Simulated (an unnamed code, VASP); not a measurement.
**HfTe2 in two plane-wave programs**

Aim: how closely do two programs agree when they are given the same cell, functional and k mesh? The cell is taken from a series of runs on this material, whose earlier steps may have relaxed, scaled, displaced or heated it; both programs get it as it stands.

Program: the unnamed code. Level of theory: plane waves, with VASP 6.6.1 beside it; LDA. Results are calculated unless marked as measured.

## Step 1: The starting structure

The cell holds 3 atoms: 1 Hf and 2 Te. Cell: a = 3.802 Å, b = 3.917 Å, c = 31.000 Å, α = 90.0°, β = 90.0°, γ = 119.0°. Vacuum lies along c.

## Step 2: VASP: zone-centre phonons, LDA

Second derivatives magnify differences that forces hide, and they need a tight electronic threshold.

Lines of VASP's logs that name or quote its potential files are left out.

Contents of INCAR:

```
SYSTEM = HfTe2
PREC = Accurate
ENCUT = 500
EDIFF = 1E-08
NELM = 120
ISMEAR = 0
SIGMA = 0.02
LREAL = .FALSE.
ALGO = Normal
GGA = CA
NBANDS = 17
LASPH = .TRUE.
LORBIT = 11
LWAVE = .FALSE.
LCHARG = .FALSE.
ISIF = 2
LDIPOL = .TRUE.
IDIPOL = 3
DIPOL = 0.5 0.5 0.323
LVHAR = .TRUE.
IBRION = 8
GGA_COMPAT = .FALSE.
EFERMI = MIDGAP
NELMDL = -8
KPAR = 2
```

Contents of POSCAR:

```
HfTe2
1.0
    3.8019208911      0.0000000000      0.0000000000
   -1.9009604455      3.4242624780      0.0000000000
    0.0000000000      0.0000000000     31.0000000000
Hf Te
1 2
Direct
    0.3359966215      0.6719932431      0.3225806452
    0.6653350225      0.3306700451      0.3809312661
    0.6653350225      0.3306700451      0.2642300243
```

Contents of KPOINTS:

```
Automatic mesh
0
Gamma
12 12 1
0 0 0
```

The projector-augmented-wave data sets are Hf_pv and Te (LDA family, release 64).

Command:

```sh
mpirun -np 2 vasp_std
```

Numbers of over 12 decimals in the logs are rounded to 6 here.

The program printed:

```text
[banner, memory and clock lines left out]
running    2 mpi-ranks, on    1 nodes
 distrk:  each k-point on    1 cores,    2 groups
 distr:  one band on    1 cores,    1 groups

 POSCAR found type information on POSCAR HfTe
 POSCAR found :  2 types and       3 ions
 LDA part: xc-table for (Slater(with rela. corr.)+CA(PZ))
 , standard interpolation
 POSCAR, INCAR and KPOINTS ok, starting setup
 FFT: planning ... GRIDC
 FFT: planning ... GRID_SOFT
 FFT: planning ... GRID
 WAVECAR not read
 entering main loop
       N       E                     dE             d eps       ncg     rms          rms(c)
DAV:   1     0.930516083386E+02    0.93052E+02   -0.84511E+03  1846   0.858E+02
DAV:   2    -0.112967955160E+02   -0.10435E+03   -0.10248E+03  1956   0.148E+02
DAV:   3    -0.208757580159E+02   -0.95790E+01   -0.95318E+01  2183   0.444E+01
DAV:   4    -0.211223025141E+02   -0.24654E+00   -0.24628E+00  2369   0.794E+00
DAV:   5    -0.211250345469E+02   -0.27320E-02   -0.27309E-02  2318   0.901E-01
DAV:   6    -0.211251111008E+02   -0.76554E-04   -0.76551E-04  2387   0.107E-01
DAV:   7    -0.211251123946E+02   -0.12938E-05   -0.12937E-05  2278   0.151E-02
DAV:   8    -0.211251124324E+02   -0.37780E-07   -0.37764E-07  2434   0.200E-03    0.418E+01
DAV:   9    -0.202082889756E+02    0.91682E+00   -0.33111E+00  1611   0.754E+00    0.303E+01
DAV:  10    -0.201929395607E+02    0.15349E-01   -0.17756E+00  1800   0.641E+00    0.118E+01
DAV:  11    -0.200876867077E+02    0.10525E+00   -0.43951E-01  1759   0.294E+00    0.812E-01
DAV:  12    -0.200866817226E+02    0.10050E-02   -0.36486E-02  1932   0.905E-01    0.100E+00
DAV:  13    -0.200867588260E+02   -0.77103E-04   -0.59000E-03  1712   0.379E-01    0.360E-01
DAV:  14    -0.200867226797E+02    0.36146E-04   -0.90570E-04  1698   0.153E-01    0.257E-01
[...]
DAV:  27    -0.200874632175E+02   -0.40565E-06   -0.27669E-09  1631   0.268E-04    0.655E-04
DAV:  28    -0.200874643340E+02   -0.11165E-05   -0.14898E-08  1304   0.256E-04    0.512E-04
DAV:  29    -0.200874645752E+02   -0.24114E-06   -0.19785E-09  1520   0.214E-04    0.530E-04
DAV:  30    -0.200874647416E+02   -0.16640E-06   -0.15784E-10  1434   0.106E-04    0.454E-04
DAV:  31    -0.200874648691E+02   -0.12757E-06   -0.41621E-10  1396   0.938E-05    0.161E-04
DAV:  32    -0.200874648942E+02   -0.25104E-07    0.67299E-10  1304   0.484E-05    0.461E-05
DAV:  33    -0.200874649075E+02   -0.13240E-07    0.72049E-10  1178   0.338E-05    0.433E-05
DAV:  34    -0.200874649109E+02   -0.33901E-08    0.79370E-10   803   0.153E-05
   1 F= -.20087465E+02 E0= -.20087465E+02  d E =-.285485E-06
 Linear response reoptimize wavefunctions to high precision
DAV:   1    -0.200874649130E+02   -0.21050E-08    0.80250E-10  1351   0.104E-05
DAV:   2    -0.200874649130E+02    0.15461E-10    0.80901E-10   796   0.349E-06
 Linear response DOF=           6
 Linear response progress:
  Degree of freedom:   1/  6
       N       E                     dE             d eps       ncg     rms          rms(c)
RMM:   1    -0.211240678577E+00   -0.21124E+00    0.47896E+00  2718   0.128E+01
RMM:   2    -0.220279040557E+00   -0.90384E-02   -0.38700E-02  3832   0.121E+00    0.604E-01
RMM:   3    -0.220038892918E+00    0.24015E-03   -0.23257E-03  5270   0.220E-01    0.282E-01
RMM:   4    -0.219769678186E+00    0.26921E-03   -0.23763E-04  5414   0.663E-02    0.175E-01
RMM:   5    -0.219561832107E+00    0.20785E-03   -0.45448E-05  5449   0.318E-02    0.243E-02
RMM:   6    -0.219536817132E+00    0.25015E-04   -0.91083E-06  5764   0.996E-03    0.588E-03
RMM:   7    -0.219535066400E+00    0.17507E-05   -0.17124E-06  5673   0.315E-03    0.366E-03
RMM:   8    -0.219534292693E+00    0.77371E-06    0.41927E-06  5879   0.119E-03    0.160E-03
RMM:   9    -0.219533374785E+00    0.91791E-06    0.19959E-06  5901   0.532E-04    0.875E-05
[...]
RMM:  12    -0.219533182303E+00    0.19764E-07   -0.16056E-07  6133   0.674E-05    0.525E-05
RMM:  13    -0.219533171034E+00    0.11269E-07   -0.63693E-08  5791   0.393E-05    0.489E-05
RMM:  14    -0.219533183222E+00   -0.12187E-07   -0.59103E-08  5609   0.255E-05    0.642E-05
RMM:  15    -0.219533129928E+00    0.53294E-07   -0.51152E-08  5680   0.209E-05    0.779E-06
RMM:  16    -0.219533126403E+00    0.35246E-08   -0.31239E-08  5167   0.106E-05    0.529E-06
 first order change of Fermi-energy   0.14801E-03
 force on displaced ion       1 direction 1 :  -5.624  -0.001   0.000
 Linear response progress:
  Degree of freedom:   2/  6
       N       E                     dE             d eps       ncg     rms          rms(c)
RMM:   1    -0.212814118547E+00   -0.21281E+00    0.47556E+00  1579   0.128E+01
RMM:   2    -0.221375196029E+00   -0.85611E-02   -0.39010E-02  2240   0.122E+00    0.569E-01
RMM:   3    -0.221142015584E+00    0.23318E-03   -0.22840E-03  3066   0.222E-01    0.271E-01
RMM:   4    -0.220886550962E+00    0.25546E-03   -0.19774E-04  3127   0.641E-02    0.169E-01
RMM:   5    -0.220680659430E+00    0.20589E-03   -0.35074E-05  3164   0.315E-02    0.263E-02
RMM:   6    -0.220655162355E+00    0.25497E-04   -0.45018E-06  3350   0.100E-02    0.690E-03
RMM:   7    -0.220654404332E+00    0.75802E-06   -0.55258E-07  3321   0.327E-03    0.515E-03
RMM:   8    -0.220653733462E+00    0.67087E-06    0.69381E-07  3378   0.134E-03    0.272E-03
[...]
RMM:   5    -0.253228090839E+00    0.12218E-04   -0.32088E-04  3206   0.762E-02    0.226E-01
RMM:   6    -0.253058920422E+00    0.16917E-03   -0.21058E-04  2709   0.587E-02    0.586E-02
RMM:   7    -0.253052671550E+00    0.62489E-05   -0.76323E-05  3097   0.304E-02    0.370E-02
RMM:   8    -0.253033813754E+00    0.18858E-04   -0.14358E-05  3150   0.967E-03    0.460E-02
RMM:   9    -0.253183727425E+00   -0.14991E-03   -0.21326E-05  2636   0.135E-02    0.497E-02
RMM:  10    -0.253198426933E+00   -0.14700E-04    0.49614E-06  3224   0.405E-03    0.368E-02
RMM:  11    -0.253206379929E+00   -0.79530E-05    0.27327E-06  3029   0.200E-03    0.276E-02
RMM:  12    -0.253233289558E+00   -0.26910E-04    0.67558E-07  2858   0.346E-03    0.514E-03
RMM:  13    -0.253241801344E+00   -0.85118E-05    0.14680E-06  3094   0.175E-03    0.172E-02
RMM:  14    -0.253247798416E+00   -0.59971E-05    0.12253E-06  3106   0.113E-03    0.639E-03
[...]
RMM:  23    -0.253247410263E+00    0.74072E-07    0.90720E-08  2970   0.161E-05    0.293E-05
RMM:  24    -0.253247384815E+00    0.25448E-07    0.54205E-08  2953   0.106E-05    0.951E-06
RMM:  25    -0.253247399330E+00   -0.14515E-07    0.19336E-08  3021   0.524E-06    0.399E-06
RMM:  26    -0.253247418836E+00   -0.19506E-07    0.10722E-08  2696   0.318E-06    0.235E-06
RMM:  27    -0.253247451234E+00   -0.32398E-07    0.63982E-09  2304   0.211E-06    0.299E-06
RMM:  28    -0.253247480764E+00   -0.29530E-07    0.34149E-09  2268   0.192E-06    0.349E-06
RMM:  29    -0.253247493064E+00   -0.12300E-07    0.21419E-09  1929   0.140E-06    0.135E-06
RMM:  30    -0.253247494720E+00   -0.16562E-08    0.13220E-09  1558   0.106E-06    0.517E-07
 first order change of Fermi-energy  -0.35851E-01
 force on displaced ion       1 direction 3 :  -0.000  -0.003 -13.599
 Linear response progress:
  Degree of freedom:   4/  6
       N       E                     dE             d eps       ncg     rms          rms(c)
RMM:   1    -0.433000213079E-01   -0.43300E-01    0.41211E-02  6154   0.102E+00
RMM:   2    -0.442006327293E-01   -0.90061E-03   -0.20664E-03  4635   0.237E-01    0.262E-01
RMM:   3    -0.442947427016E-01   -0.94110E-04   -0.25934E-04  4330   0.849E-02    0.160E-01
RMM:   4    -0.445166698169E-01   -0.22193E-03   -0.10452E-04  4227   0.521E-02    0.799E-03
RMM:   5    -0.445022596218E-01    0.14410E-04   -0.54700E-06  4659   0.134E-02    0.486E-03
RMM:   6    -0.444910215187E-01    0.11238E-04   -0.68199E-07  4547   0.483E-03    0.278E-03
RMM:   7    -0.444887038701E-01    0.23176E-05   -0.32742E-08  4839   0.141E-03    0.136E-03
RMM:   8    -0.444885042723E-01    0.19960E-06    0.72523E-09  5008   0.425E-04    0.444E-04
RMM:   9    -0.444887111318E-01   -0.20686E-06   -0.31193E-09  4800   0.140E-04    0.144E-04
RMM:  10    -0.444888118433E-01   -0.10071E-06    0.88256E-10  4824   0.566E-05    0.343E-05
RMM:  11    -0.444888076577E-01    0.41856E-08    0.63477E-09  4995   0.158E-05    0.267E-05
 first order change of Fermi-energy  -0.10157E-04
 force on displaced ion       2 direction 1 :  -1.930   0.021  -0.001
 Linear response progress:
  Degree of freedom:   5/  6
       N       E                     dE             d eps       ncg     rms          rms(c)
RMM:   1    -0.442020963128E-01   -0.44202E-01    0.44448E-02  3572   0.102E+00
RMM:   2    -0.449810326770E-01   -0.77894E-03   -0.21965E-03  2679   0.243E-01    0.266E-01
RMM:   3    -0.450647764938E-01   -0.83744E-04   -0.27096E-04  2503   0.890E-02    0.165E-01
RMM:   4    -0.452730370443E-01   -0.20826E-03   -0.10279E-04  2445   0.530E-02    0.877E-03
RMM:   5    -0.452592798113E-01    0.13757E-04   -0.52497E-06  2682   0.134E-02    0.518E-03
RMM:   6    -0.452472223133E-01    0.12057E-04   -0.78881E-07  2623   0.484E-03    0.312E-03
RMM:   7    -0.452442392505E-01    0.29831E-05   -0.88019E-08  2840   0.145E-03    0.149E-03
RMM:   8    -0.452441799236E-01    0.59327E-07   -0.85799E-09  2959   0.467E-04    0.576E-04
RMM:   9    -0.452442964164E-01   -0.11649E-06   -0.23292E-09  2748   0.148E-04    0.130E-04
RMM:  10    -0.452444283865E-01   -0.13197E-06   -0.98491E-10  2738   0.722E-05    0.282E-05
RMM:  11    -0.452444284203E-01   -0.33790E-10    0.13032E-10  2799   0.225E-05    0.213E-05
 first order change of Fermi-energy  -0.34601E+00
 force on displaced ion       2 direction 2 :  -0.000  -2.523   0.217
 Linear response progress:
  Degree of freedom:   6/  6
       N       E                     dE             d eps       ncg     rms          rms(c)
RMM:   1    -0.101969483273E+00   -0.10197E+00    0.35861E-03  3738   0.154E+00
RMM:   2    -0.772883762985E-01    0.24681E-01   -0.12657E-02  2872   0.510E-01    0.501E-01
RMM:   3    -0.745485820038E-01    0.27398E-02   -0.11036E-02  2747   0.331E-01    0.253E-01
RMM:   4    -0.734399216680E-01    0.11087E-02   -0.12752E-03  2184   0.130E-01    0.165E-01
RMM:   5    -0.735112835192E-01   -0.71362E-04   -0.10465E-04  2522   0.447E-02    0.367E-02
RMM:   6    -0.735873634771E-01   -0.76080E-04   -0.14898E-05  2738   0.154E-02    0.144E-02
RMM:   7    -0.736464122319E-01   -0.59049E-04   -0.32317E-06  2668   0.713E-03    0.483E-03
RMM:   8    -0.736718644076E-01   -0.25452E-04   -0.82526E-07  2586   0.294E-03    0.230E-03
RMM:   9    -0.737005841643E-01   -0.28720E-04   -0.84906E-07  2624   0.265E-03    0.144E-03
RMM:  10    -0.737307113362E-01   -0.30127E-04   -0.70180E-07  2490   0.203E-03    0.593E-04
RMM:  11    -0.737439656373E-01   -0.13254E-04   -0.53532E-07  2814   0.147E-03    0.451E-04
RMM:  12    -0.737568108872E-01   -0.12845E-04   -0.28255E-07  2573   0.106E-03    0.200E-04
RMM:  13    -0.737567549024E-01    0.55985E-07   -0.16608E-07  2783   0.744E-04    0.160E-04
RMM:  14    -0.737573498285E-01   -0.59493E-06   -0.41914E-08  2800   0.343E-04    0.119E-04
RMM:  15    -0.737561759641E-01    0.11739E-05   -0.47472E-08  2743   0.354E-04    0.455E-05
RMM:  16    -0.737557608080E-01    0.41516E-06   -0.13980E-09  2767   0.723E-05    0.229E-05
RMM:  17    -0.737548358335E-01    0.92497E-06   -0.12024E-09  2731   0.114E-04    0.260E-05
RMM:  18    -0.737545606405E-01    0.27519E-06   -0.90765E-10  2743   0.348E-05    0.798E-06
RMM:  19    -0.737544388062E-01    0.12183E-06    0.97113E-09  2566   0.193E-05    0.255E-06
RMM:  20    -0.737544338219E-01    0.49843E-08    0.71165E-09  2472   0.855E-06    0.323E-06
 first order change of Fermi-energy   0.93034E+00
 force on displaced ion       2 direction 3 :   0.000   0.266  -8.361
 Linear response finished
```

From OUTCAR (step 2):

```text
ion  position               nearest neighbor table
   1  0.336  0.672  0.323-   2 2.87   3 2.87   2 2.87   3 2.87   2 2.89   3 2.89
   2  0.665  0.331  0.381-   1 2.87   1 2.87   1 2.89   3 3.62
   3  0.665  0.331  0.264-   1 2.87   1 2.87   1 2.89   2 3.62

  LATTYP: Found a base centered orthorhombic cell.
 ALAT       =     3.8019208911
 B/A-ratio  =     1.8013328399
 C/A-ratio  =     8.1537730237

 Subroutine GETGRP returns: Found  4 space group operations
 (whereof  2 operations were pure point group operations)

The static configuration has the point symmetry C_1h.
 The point group associated with its full space group is C_2v.

 Found     43 irreducible k-points:

   k-points           NKPTS =     43   k-points in BZ     NKDIM =     43   number of bands    NBANDS=     17

   dimension x,y,z NGX =    28 NGY =   30 NGZ =  240
   dimension x,y,z NGXF=    56 NGYF=   60 NGZF=  480

   ENCUT  =  500.0 eV  36.75 Ry    6.06 a.u.   6.93  7.14 56.52*2*pi/ulx,y,z

   NELECT =      22.0000    total number of electrons

 k-points in reciprocal lattice and weights: Automatic mesh
   0.00000000  0.00000000  0.00000000       0.007
   0.08333333 -0.00000000  0.00000000       0.028
   0.16666667 -0.00000000  0.00000000       0.028
   0.25000000 -0.00000000  0.00000000       0.028
   0.33333333  0.00000000  0.00000000       0.028
   0.41666667 -0.00000000  0.00000000       0.028
   0.50000000 -0.00000000  0.00000000       0.014
   0.00000000  0.08333333  0.00000000       0.014
   0.08333333  0.08333333  0.00000000       0.028
[...]
0.16666667  0.41666667  0.00000000       0.014
   0.00000000  0.50000000  0.00000000       0.007

 dipolmoment           0.000000      0.000000     -0.000000 electrons x Angstroem

 average (electrostatic) potential at core
       1 -46.2517       2 -97.4736       3 -97.4736

  Total       -0.6254718     -2.0031095      0.0680029     -0.0000000      0.0000000      0.0000000
  in kB       -2.4830557     -7.9521296      0.2699642     -0.0000000      0.0000000      0.0000000
  external PRESSURE =      -3.3884070 kB  Pullay stress =       0.0000000 kB

  energy-cutoff  :      500.00
  volume of cell :      403.58
      direct lattice vectors                 reciprocal lattice vectors
     3.801920891  0.000000000  0.000000000     0.263024936  0.146016844  0.000000000
    -1.900960445  3.424262478  0.000000000     0.000000000  0.292033688  0.000000000
     0.000000000  0.000000000 31.000000000     0.000000000  0.000000000  0.032258065

 POSITION                                       TOTAL-FORCE (eV/Angst)
 -----------------------------------------------------------------------------------
     -0.00000      2.30108     10.00000         0.000000      0.002830      0.000000
      1.90096      1.13230     11.80887        -0.000000     -0.001415      0.020462
      1.90096      1.13230      8.19113        -0.000000     -0.001415     -0.020462
 -----------------------------------------------------------------------------------
    total drift:                                0.000001      0.000055     -0.000018

 Eigenvectors and eigenvalues of the dynamical matrix
 ----------------------------------------------------

   1 f  =    5.294283 THz    33.264963 2PiTHz  176.598279 cm-1    21.895386 meV
             X         Y         Z           dx          dy          dz
     -0.000000  2.301081 10.000000     0.000000    0.000000   -0.816321
      1.900960  1.132301 11.808869    -0.000000   -0.020312    0.407918
      1.900960  1.132301  8.191131     0.000000    0.020312    0.407918

   2 f  =    4.785076 THz    30.065522 2PiTHz  159.612970 cm-1    19.789477 meV
             X         Y         Z           dx          dy          dz
     -0.000000  2.301081 10.000000     0.000000    0.079050   -0.000000
      1.900960  1.132301 11.808869    -0.000000   -0.046643    0.703349
      1.900960  1.132301  8.191131    -0.000000   -0.046643   -0.703349

   3 f  =    4.025324 THz    25.291857 2PiTHz  134.270360 cm-1    16.647395 meV
             X         Y         Z           dx          dy          dz
     -0.000000  2.301081 10.000000     0.000000    0.762709    0.000000
      1.900960  1.132301 11.808869    -0.000000   -0.451484   -0.072801
      1.900960  1.132301  8.191131    -0.000000   -0.451484    0.072801

   4 f  =    3.618410 THz    22.735140 2PiTHz  120.697162 cm-1    14.964534 meV
             X         Y         Z           dx          dy          dz
     -0.000000  2.301081 10.000000     0.766930   -0.000000    0.000000
      1.900960  1.132301 11.808869    -0.453772    0.000000    0.000000
      1.900960  1.132301  8.191131    -0.453772    0.000000   -0.000000

   5 f  =    1.714658 THz    10.773517 2PiTHz   57.194851 cm-1     7.091255 meV
             X         Y         Z           dx          dy          dz
     -0.000000  2.301081 10.000000    -0.000000    0.000000    0.039676
      1.900960  1.132301 11.808869    -0.000000   -0.706536    0.004517
      1.900960  1.132301  8.191131     0.000000    0.706536    0.004517

   6 f  =    1.414734 THz     8.889039 2PiTHz   47.190462 cm-1     5.850869 meV
             X         Y         Z           dx          dy          dz
     -0.000000  2.301081 10.000000     0.000000    0.000000   -0.000000
      1.900960  1.132301 11.808869    -0.707107    0.000000   -0.000000
      1.900960  1.132301  8.191131     0.707107   -0.000000   -0.000000

   7 f/i=    0.000944 THz     0.005933 2PiTHz    0.031497 cm-1     0.003905 meV
             X         Y         Z           dx          dy          dz
     -0.000000  2.301081 10.000000     0.641731   -0.000000   -0.000000
      1.900960  1.132301 11.808869     0.542302   -0.000000    0.000000
      1.900960  1.132301  8.191131     0.542302   -0.000000   -0.000000

   8 f/i=    0.002031 THz     0.012762 2PiTHz    0.067751 cm-1     0.008400 meV
             X         Y         Z           dx          dy          dz
     -0.000000  2.301081 10.000000    -0.000000   -0.641893   -0.000000
      1.900960  1.132301 11.808869    -0.000000   -0.542206    0.000115
      1.900960  1.132301  8.191131    -0.000000   -0.542206   -0.000115

   9 f/i=    0.434506 THz     2.730082 2PiTHz   14.493562 cm-1     1.796972 meV
             X         Y         Z           dx          dy          dz
     -0.000000  2.301081 10.000000    -0.000000    0.000000   -0.576234
      1.900960  1.132301 11.808869    -0.000000   -0.019872   -0.577566
      1.900960  1.132301  8.191131     0.000000    0.019872   -0.577566

 ELASTIC MODULI CONTR FROM IONIC RELAXATION (kBar)
 Direction    XX          YY          ZZ          XY          YZ          ZX
 --------------------------------------------------------------------------------
 XX         -41.9983    -16.8784    -91.0211     -0.0000      0.0000      0.0000
 YY         -16.8784    -34.8368    -92.8440     -0.0000      0.0000     -0.0000
 ZZ         -91.0211    -92.8440   -310.1089     -0.0000      0.0000      0.0000
 XY          -0.0000     -0.0000     -0.0000    -23.6369     -0.0000      0.0000
 YZ           0.0000      0.0000      0.0000     -0.0000    -37.1800     -0.0000
 ZX           0.0000     -0.0000      0.0000      0.0000     -0.0000    -21.7546
 --------------------------------------------------------------------------------

 vacuum level on the upper side and lower side of the slab         2.352         2.352
```

The gap is read on the k-mesh alone, so it is an upper bound where the band edges lie off the mesh. Energies printed during the response cycles are not total energies of the cell. Harder data sets than Hf_pv exist (the GW ones), and pressures, volumes and forces can shift noticeably with them.

## Rerun: the dipole correction in a response run

The input of VASP's phonon run in step 2 combines linear response (IBRION = 8) with the dipole correction (LDIPOL). VASP doesn't warn of that, but in this version the combination can spoil the modes that move atoms along the normal. The modes show it: a free slab can be moved in any direction at no cost, so three of them must be zero, yet only two lie within 10 cm⁻¹ of zero.

The rerun leaves the dipole correction out. Changes to INCAR:

```diff
-LDIPOL = .TRUE.
-IDIPOL = 3
-DIPOL = 0.5 0.5 0.323
-LVHAR = .TRUE.
-KPAR = 2
+KPAR = 8
```

KPAR shares the k points among the ranks. Before and after:

| run | LDIPOL |
| --- | --- |
| first run | on |
| rerun | off |
| finite displacements | on |

The modes in cm⁻¹, with imaginary ones negative and each column sorted, so that a row need not be the same vibration throughout:

| no. | first run | rerun | finite displacements |
| --- | --- | --- | --- |
| 1 | -14.5 | -0.1 | -0.7 |
| 2 | -0.1 | 0.0 | -0.1 |
| 3 | 0.0 | 0.0 | 0.0 |
| 4 | 47.2 | 47.2 | 47.2 |
| 5 | 57.2 | 57.2 | 57.1 |
| 6 | 120.7 | 120.7 | 120.9 |
| 7 | 134.3 | 134.3 | 133.4 |
| 8 | 159.6 | 159.6 | 159.6 |
| 9 | 176.6 | 174.4 | 174.7 |

Finite displacements (IBRION = 6) are an independent check, and do work with the dipole correction. Row by row, the rerun and that check differ by at most 0.9 cm⁻¹. The first run was on 2 MPI ranks of Intel Xeon Platinum 8375C at 2.90GHz (Ice Lake), shared host. The new runs used another build of VASP 6.6.1, on 8 MPI ranks of AMD EPYC (Zen 4) in a virtual machine, shared host.

Row by row, the first run and the rerun differ most at no. 1 (-14.5 against -0.1 cm⁻¹). The new values replace the first ones. The other numbers above are still those of the first settings.

(Continued in part 2 of 2.)

[Lines on the potential files, build, host, timing and source positions are cut from VASP's logs without a mark.]

[Logs are printed without paths, hosts, clocks, repeated set-up lines and the standing remarks that a program may print on its own settings, such as how far it seeks lower states.]

[Hosts, paths, dates, database ids (printed as entryN), source tags and the programs' standing remarks are cut or masked in the printed files.]

[VASP runs that did not converge can be left out without a line of their own.]
